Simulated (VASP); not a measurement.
# HfSi7 (a cell with a defect) in VASP: relaxation of the atoms with PBE

Aim: the relaxation of the atoms of HfSi7 (a cell with a defect) with PBE.

All numbers are computed with VASP 6.6.1; they aren't measurements. Logs are shortened: lines on timing, memory, paths and dates and some standing lists are left out, and cuts for length are marked.

## 1. The cell of the first run

The cell holds a defect, 8 atoms: a = 5.470 Å, b = 5.470 Å, c = 5.470 Å, α = 90.00°, β = 90.00°, γ = 90.00°.

## 2. Relaxation of the atoms, PBE, collinear spin

Input file INCAR:

```
PREC = Accurate ; ENCUT = 520
EDIFF = 1E-6 ; ISMEAR = 0
SIGMA = 0.01 ; LREAL = False
LASPH = True ; NELM = 150
ALGO = Normal ; ISIF = 2
LWAVE = False ; LCHARG = False
ISPIN = 2 ; MAGMOM = 0.2 0 0 0 0.2 0.2 0.2 0.2
LORBIT = 11 ; LMAXMIX = 4
GGA = PE ; IBRION = 2
NSW = 65 ; EDIFFG = -0.025
NELECT = 39.0
```

Input file KPOINTS:

```
regular mesh
0
Gamma
  3 3 3
```

Input file POSCAR:

```
HfSi7
1.0
    0.0000000000     -5.4700936590      0.0000000000
    0.0000000000      0.0000000000     -5.4700936590
    5.4700936590      0.0000000000      0.0000000000
Hf Si
1 7
Direct
    0.2500000000      0.2500000000      0.2500000000
    0.7500000000      0.2500000000      0.7500000000
    0.2500000000      0.7500000000      0.7500000000
    0.7500000000      0.7500000000      0.2500000000
    0.9834106335      0.9834106335     -0.0165893665
    0.5165893665      0.9834106335      0.5165893665
    0.9834106335      0.5165893665      0.5165893665
    0.5165893665      0.5165893665     -0.0165893665
```

Potentials or basis: VASP PAW PBE potentials, release 64 (Hf_pv, Si).

Run with:

```bash
$ cat potpaw_PBE.64/Hf_pv/POTCAR potpaw_PBE.64/Si/POTCAR > POTCAR
$ mpirun -np 1 vasp_std > vasp.out
```

OUTCAR:

```text
PREC = Accurate
   ENCUT = 520
   EDIFF = 1E-6
   ISMEAR = 0
   LREAL = False
   LASPH = True
   NELM = 150
   ISIF = 2
   ISPIN = 2
   LORBIT = 11
   GGA = PE
   IBRION = 2
   NSW = 65
   EDIFFG = -0.025
   NELECT = 39.0

 ion  position               nearest neighbor table
   1  0.250  0.250  0.250-   5 2.53   6 2.53   7 2.53   8 2.53
   2  0.750  0.250  0.750-   5 2.32   6 2.32   7 2.32   8 2.32
   3  0.250  0.750  0.750-   5 2.32   6 2.32   7 2.32   8 2.32
   4  0.750  0.750  0.250-   5 2.32   6 2.32   7 2.32   8 2.32
   5  0.983  0.983  0.983-   2 2.32   3 2.32   4 2.32   1 2.53
   6  0.517  0.983  0.517-   2 2.32   3 2.32   4 2.32   1 2.53
   7  0.983  0.517  0.517-   2 2.32   3 2.32   4 2.32   1 2.53
   8  0.517  0.517  0.983-   2 2.32   3 2.32   4 2.32   1 2.53

  LATTYP: Found a simple cubic cell.
 ALAT       =     5.4700936590

  Lattice vectors:

 A1 = (   0.0000000000,  -5.4700936590,   0.0000000000)
 A2 = (   0.0000000000,   0.0000000000,  -5.4700936590)
 A3 = (   5.4700936590,   0.0000000000,   0.0000000000)

Analysis of symmetry for initial positions (statically):
=====================================================================
 Subroutine PRICEL returns:
 Original cell was already a primitive cell.

 Routine SETGRP: Setting up the symmetry group for a
 simple cubic supercell.

 Subroutine GETGRP returns: Found 24 space group operations
 (whereof  6 operations were pure point group operations)
 out of a pool of 48 trial point group operations.

The static configuration has the point symmetry C_3v.
 The point group associated with its full space group is T_d .

Analysis of symmetry for dynamics (positions and initial velocities):
=====================================================================
 Subroutine PRICEL returns:
 Original cell was already a primitive cell.

 Routine SETGRP: Setting up the symmetry group for a
 simple cubic supercell.

 Subroutine GETGRP returns: Found 24 space group operations
 (whereof  6 operations were pure point group operations)
 out of a pool of 48 trial point group operations.

The dynamic configuration has the point symmetry C_3v.
 The point group associated with its full space group is T_d .

Analysis of structural, dynamic, and magnetic symmetry:
=====================================================================
 Subroutine PRICEL returns:
 Original cell was already a primitive cell.

 Routine SETGRP: Setting up the symmetry group for a
 simple cubic supercell.

 Subroutine GETGRP returns: Found 24 space group operations
 (whereof  6 operations were pure point group operations)
 out of a pool of 48 trial point group operations.

The overall configuration has the point symmetry C_3v.
 The point group associated with its full space group is T_d .

 Subroutine INISYM returns: Found 24 space group operations
 (whereof  6 operations are pure point group operations),
 and found     1 'primitive' translations

----------------------------------------------------------------------------------------

                                     Primitive cell

  volume of cell :     163.6757

  direct lattice vectors                    reciprocal lattice vectors
     0.000000000 -5.470093659  0.000000000     0.000000000 -0.182812226  0.000000000
     0.000000000  0.000000000 -5.470093659     0.000000000  0.000000000 -0.182812226
     5.470093659  0.000000000  0.000000000     0.182812226  0.000000000  0.000000000

  length of vectors
     5.470093659  5.470093659  5.470093659     0.182812226  0.182812226  0.182812226

  position of ions in fractional coordinates (direct lattice)
     0.250000000  0.250000000  0.250000000
     0.750000000  0.250000000  0.750000000
     0.250000000  0.750000000  0.750000000
     0.750000000  0.750000000  0.250000000
     0.983410634  0.983410634  0.983410634
     0.516589366  0.983410634  0.516589366
     0.983410634  0.516589366  0.516589366
     0.516589366  0.516589366  0.983410634

  ion indices of the primitive-cell ions
   primitive index   ion index
                 1           1
                 2           2
                 3           3
                 4           4
                 5           5
                 6           6
                 7           7
                 8           8

----------------------------------------------------------------------------------------

 KPOINTS: regular mesh

Automatic generation of k-mesh.
 Grid dimensions read from file:
 generate k-points for:    3    3    3

 Generating k-lattice:

  Cartesian coordinates                     Fractional coordinates (reciprocal lattice)
     0.000000000 -0.060937409  0.000000000     0.333333333  0.000000000  0.000000000
     0.000000000  0.000000000 -0.060937409     0.000000000  0.333333333  0.000000000
     0.060937409  0.000000000  0.000000000     0.000000000  0.000000000  0.333333333

  Length of vectors
     0.060937409  0.060937409  0.060937409

  Shift w.r.t. Gamma in fractional coordinates (k-lattice)
     0.000000000  0.000000000  0.000000000

 Subroutine IBZKPT returns following result:
 ===========================================

 Found      4 irreducible k-points:

 Following reciprocal coordinates:
            Coordinates               Weight
  0.000000  0.000000  0.000000      1.000000
  0.333333  0.000000  0.000000      6.000000
  0.333333  0.333333  0.000000     12.000000
  0.333333  0.333333  0.333333      8.000000
   k-points           NKPTS =      4   k-points in BZ     NKDIM =      4   number of bands    NBANDS=     25
   number of dos      NEDOS =    301   number of ions     NIONS =      8
   total plane-waves  NPLWV =  74088
   dimension x,y,z NGX =    42 NGY =   42 NGZ =   42
   dimension x,y,z NGXF=    84 NGYF=   84 NGZF=   84
   ions per type =               1   7
   NGX,Y,Z   is equivalent  to a cutoff of  12.76, 12.76, 12.76 a.u.
   NGXF,Y,Z  is equivalent  to a cutoff of  25.53, 25.53, 25.53 a.u.
 SYSTEM =  unknown system
   PREC   = accura    normal or accurate (medium, high low for compatibility)
   ISTART =      0    job   : 0-new  1-cont  2-samecut
   ICHARG =      2    charge: 1-file 2-atom 10-const
   ISPIN  =      2    spin polarized calculation?
   LNONCOLLINEAR =      F non collinear calculations
   LSORBIT =      F    spin-orbit coupling
   LASPH  =      T    aspherical Exc in radial PAW
   ENCUT  =  520.0 eV  38.22 Ry    6.18 a.u.  10.17 10.17 10.17*2*pi/ulx,y,z
   NELM   =    150;   NELMIN=  2; NELMDL= -5     # of ELM steps
   EDIFF  = 0.1E-05   stopping-criterion for ELM
   LREAL  =      F    real-space projection
   EDIFFG = -.3E-01   stopping-criterion for IOM
   NSW    =     65    number of steps for IOM
   IBRION =      2    ionic relax: 0-MD 1-quasi-New 2-CG
   NFREE  =      1    steps in history (QN), initial steepest desc. (CG)
   ISIF   =      2    stress and relaxation
   ISYM   =      2    0-nonsym 1-usesym 2-fastsym
   POTIM  = 0.5000    time-step for ionic-motion
   TEBEG  =    0.0;   TEEND  =   0.0 temperature during run
   PSTRESS=    0.0 pullay stress
   NELECT =      39.0000    total number of electrons
   NUPDOWN=      -1.0000    fix difference up-down
   EMIN   =  10.00;   EMAX   =-10.00  energy-range for DOS
   EFERMI =   0.00;   METHOD = LEGACY
   ISMEAR =     0;   SIGMA  =   0.01  broadening in eV -4-tet -1-fermi 0-gaus
   EFERMI_NEDOS =   21; number of points for ismear=-14 and -15
   IALGO  =     38    algorithm
   IMIX   =      4    mixing-type and parameters
     AMIX     =   0.40;   BMIX     =  1.00
     AMIX_MAG =   1.60;   BMIX_MAG =  1.00
  volume/ion in A,a.u.               =      20.46       138.07
  Fermi-wavevector in a.u.,A,eV,Ry     =   1.014927  1.917935 14.015054  1.030077
  Thomas-Fermi vector in A             =   2.148183
   LORBIT       =     11    0 simple, 1 ext, 2 COOP (PROOUT), +10 PAW based schemes
   GGA     = PE    functional components
   LHFCALC =     F    Hartree Fock is set to
   AEXX    =    0.0000 exact exchange contribution
   IVDW    =     0    specifies the selected vdW correction
   LEPSILON=     F    determine dielectric tensor
   LRPA    =     F    only Hartree local field effects (RPA)
 conjugate gradient relaxation of ions
 spin polarized calculation
 Gauss-broadening in eV      SIGMA  =   0.01
  energy-cutoff  :      520.00
  volume of cell :      163.68
 maximum number of plane-waves:      4426
 NGX is ok and might be reduce to    42
   NGX = 21   NGY = 21   NGZ = 21

--------------------------------------- Ionic step        1  -------------------------------------------

 number of electron      39.0000001 magnetization       0.3335185

 Free energy of the ion-electron system (eV)
  ---------------------------------------------------
  ext. energy  EPLUGINS =         0.00000000
  ---------------------------------------------------
  free energy    TOTEN  =       -38.98112859 eV

  energy without entropy =      -38.97987415  energy(sigma->0) =      -38.98050137

------------------------ aborting loop because EDIFF is reached ----------------------------------------

  FORCE on cell =-STRESS in cart. coord.  units (eV):
  Direction    XX          YY          ZZ          XY          YZ          ZX
  --------------------------------------------------------------------------------------
  -------------------------------------------------------------------------------------
  Total       17.3042012     17.3042012     17.3042012      0.0000000     -0.0000000     -0.0000000
  in kB      169.3861320    169.3861320    169.3861320      0.0000000     -0.0000000     -0.0000000
  external PRESSURE =     169.3861320 kB  Pullay stress =       0.0000000 kB
[... 69 lines left out ...]
  energy  without entropy=      -38.9830149477  energy(sigma->0) =      -38.98364398

--------------------------------------- Ionic step        3  -------------------------------------------

 number of electron      38.9999999 magnetization       0.3333344

 Free energy of the ion-electron system (eV)
  ---------------------------------------------------
  ext. energy  EPLUGINS =         0.00000000
  ---------------------------------------------------
  free energy    TOTEN  =       -38.98441672 eV

  energy without entropy =      -38.98314585  energy(sigma->0) =      -38.98378129

 E-fermi :   6.4870     XC(G=0):  -9.7469

 val. band max:        6.4869661272   @ k =   0.3333   0.3333   0.0000
 cond. band min:       6.5285068888   @ k =   0.3333   0.0000   0.0000
 fundamental gap:      0.0415407617
 Fermi energy:         6.4870013252

 spin component 1

 k-point     1 :       0.0000    0.0000    0.0000
  band No.  band energies     occupation
      1     -24.6655      1.00000
      2     -24.6655      1.00000
      3     -24.6655      1.00000
      4      -6.2952      1.00000
      5      -2.6193      1.00000
      6      -2.6193      1.00000
[... 101 lines left out ...]
     24       7.7380      0.00000
     25       7.9033      0.00000
 Fermi energy:         6.4870013252

 spin component 2

 k-point     1 :       0.0000    0.0000    0.0000
  band No.  band energies     occupation
      1     -24.6469      1.00000
      2     -24.6469      1.00000
      3     -24.6469      1.00000
      4      -6.2561      1.00000
      5      -2.5934      1.00000
      6      -2.5934      1.00000
[... 136 lines left out ...]
  FREE ENERGIE OF THE ION-ELECTRON SYSTEM (eV)
  ---------------------------------------------------
  free  energy   TOTEN  =       -38.9844167235 eV

  energy  without entropy=      -38.9831458508  energy(sigma->0) =      -38.98378129

 reached required accuracy - stopping structural energy minimisation

 total charge

# of ion       s       p       d       tot
------------------------------------------
    1        0.424   6.398   1.757   8.580
    2        0.769   0.942   0.000   1.711
    3        0.769   0.942   0.000   1.711
    4        0.769   0.942   0.000   1.711
    5        0.776   1.013   0.000   1.789
    6        0.776   1.013   0.000   1.789
    7        0.776   1.013   0.000   1.789
    8        0.776   1.013   0.000   1.789
--------------------------------------------------
tot          5.834  13.277   1.757  20.868

 magnetization (x)

# of ion       s       p       d       tot
------------------------------------------
    1        0.002   0.015   0.025   0.042
    2        0.001   0.001   0.000   0.002
    3        0.001   0.001   0.000   0.002
    4        0.001   0.001   0.000   0.002
    5        0.003   0.007   0.000   0.010
    6        0.003   0.007   0.000   0.010
    7        0.003   0.007   0.000   0.010
    8        0.003   0.007   0.000   0.010
--------------------------------------------------
tot          0.017   0.046   0.025   0.088
```

Run time: 58 s. Hardware: 1 thread of Intel Xeon Platinum 8488C (Sapphire Rapids), shared host; peak memory 0.31 GiB.

What came out:

- Free energy: -38.9844 eV
- Energy gained by relaxing: 0.4 meV/atom
- Ionic steps: 3
- Net moment: 0.33 μB per cell
- Site moments: Hf +0.04; Si +0.00, +0.01 (equal values listed once) μB
- Valence electrons inside the program's atomic spheres: Hf 8.58; Si 1.71, 1.79 (equal values listed once)

The path:
```csv
step,energy change (eV),largest force (eV/Å),pressure (GPa)
1,0.0000,0.1638,16.94
2,-0.0031,0.0344,17.05
3,-0.0033,0.0003,17.08
```

Final structure:
```
Hf Si
1.0
     0.00000   -5.47009    0.00000
     0.00000    0.00000   -5.47009
     5.47009    0.00000    0.00000
Hf Si
1 7
Direct
  0.25000 0.25000 0.25000
  0.75000 0.25000 0.75000
  0.25000 0.75000 0.75000
  0.75000 0.75000 0.25000
  0.98446 0.98446 0.98446
  0.51554 0.98446 0.51554
  0.98446 0.51554 0.51554
  0.51554 0.51554 0.98446
```

Caveat: the k points lie up to 0.38 Å⁻¹ apart; the cell carries a net charge on a neutralising background, which shifts energy and pressure; the cell is charged against a uniform background, so pressure and absolute levels hang on convention; the highest band isn't always empty, so the run may have too few bands; spin-orbit coupling is left out, which moves the levels of the heavy elements.

Refining the calculation:

The output of the VASP run above holds a warning:

```
Your highest band is occupied at some k-points! Unless you are
performing a calculation for an insulator or semiconductor, without
unoccupied bands, you have included TOO FEW BANDS!! Please increase
the parameter NBANDS in file INCAR to ensure that the highest band
is unoccupied at all k-points. It is always recommended to include
a few unoccupied bands to accelerate the convergence of
molecular-dynamics runs (even for insulators or semiconductors),
since the presence of unoccupied bands improves wavefunction
prediction and helps to suppress 'band-crossings'.
```

With 25 bands the highest one wasn't always empty. A run without an empty band can't tell whether further states should be occupied, and if they should, its results are off.

So the calculation was run again with this line in the INCAR, and nothing else changed:

```
NBANDS = 35
```

The warning no longer appears.

|  | first run | second run |
| --- | --- | --- |
| energy per atom, σ → 0 (eV) | -4.8730 | -4.8730 |
| pressure (GPa) | 17.08 | 17.08 |
| size of the cell's net moment (μB) | 0.33 | 0.33 |

Here the values hardly move, which could only be known by checking.

Both runs used VASP 6.6.1, the later one in a build with local bug fixes. The second took 62 s on one core of an Intel Xeon 6975P-C, on a shared host.
